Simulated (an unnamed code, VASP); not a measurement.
Two plane-wave programs on Mg2Re

INCAR

```
SYSTEM = Mg2Re
ALGO = Normal
EDIFF = 1E-6
ENCUT = 600
GGA = PE
GGA_COMPAT = .FALSE.
ISIF = 2
ISMEAR = 0
LASPH = .TRUE.
LCHARG = .TRUE.
LELF = .TRUE.
LREAL = .FALSE.
LVHAR = .TRUE.
LWAVE = .FALSE.
NBANDS = 24
NELM = 120
PREC = Accurate
SIGMA = 0.1
```

KPOINTS

```
k-points
0
G
  6 6 6
  0 0 0
```

Contents of POSCAR:

```
Mg2Re
1.0
   -2.0241907071      2.0241907071      3.3198809027
    2.0241907071     -2.0241907071      3.3198809027
    2.0241907071      2.0241907071     -3.3198809027
Mg Re
2 1
Direct
    0.5930000000      0.5930000000      0.0000000000
    0.4070000000      0.4070000000      0.0000000000
    0.0000000000      0.0000000000      0.0000000000
```

Input for the unnamed code:

```yaml
crystal:
  lattice:
    - [-2.0241907071, 2.0241907071, 3.3198809027]
    - [2.0241907071, -2.0241907071, 3.3198809027]
    - [2.0241907071, 2.0241907071, -3.3198809027]
  atoms:
    - { symbol: Mg, position: [0.593, 0.593, 0.0] }
    - { symbol: Mg, position: [0.407, 0.407, 0.0] }
    - { symbol: Re, position: [0.0, 0.0, 0.0] }
basis:
  ecutwfc: 420
kpoints:
  mp_grid: { grid: [6, 6, 6] }
hamiltonian:
  xc: pbe
scf:
  occupations: { method: gaussian, width: 0.1 }
  lower_state_search: "off"
output:
  forces: true
  stress: true
  eigenvalues: true
```

Alike in both runs: task single point; functional PBE; k mesh 6 × 6 × 6; occupations gaussian, width 0.1 eV; no spin polarisation.

|  | VASP | unnamed code |
| --- | --- | --- |
| version | VASP 6.6.1 | unnamed code |
| potentials or method | VASP PAW PBE potentials, release 64 (Mg_sv, Re_sv_GW), cutoff 600 eV | scalar-relativistic, plane waves, PAW |
| valence electrons in the cell | 35 | 35 |

```csv
,VASP,unnamed code,unnamed code less VASP
gap on the k mesh at the Fermi level (eV),none,none,-
rms of the force components (eV/Å),27.997,20.522,-7.4753
```

Atom by atom the forces differ by 7.475 eV/Å (rms over components). A gap of «none» marks a metal or a gap that the smearing closes. With one functional, cell and mesh, what is left measures potentials, basis and numerics.

The k mesh is coarse, so the values compare programs but aren't converged. Neither program's run includes spin-orbit coupling. Noted on VASP's run: the cutoff is short for stress, so the pressure is rough.

Checking the settings:

A setting needs another look in the VASP run above. ENCUT = 600 eV leaves little margin over the default cutoff (ENMAX) of the Mg_sv potential. An incomplete basis shows most in the stress, where it acts as a false pressure (Pulay stress), and so also in a relaxed cell. The usual choice for stresses is about 1.3 times the largest ENMAX.

The run was repeated with this line in the INCAR, and nothing else changed:

```
ENCUT = 650
```

|  | first run | second run |
| --- | --- | --- |
| pressure (GPa) | 57.93 | 57.72 |
| largest force on an atom (eV/Å) | 59.390 | 59.376 |

With the change the pressure falls by 0.21 GPa. As far as this setting goes, the second run's values are the better ones. The other settings and the input cell are as before, and weren't tested.

Both runs used VASP 6.6.1, the later one in a build with local bug fixes that don't change this comparison.

The programs were launched with these commands:

- VASP: `mpirun -np 1 vasp_std > vasp.out`
- unnamed code: `dft run input.yaml --threads 1 --pin off --max-ram 2560MiB --backend cpu --events-out ev --progress --plain --runs-dir out`
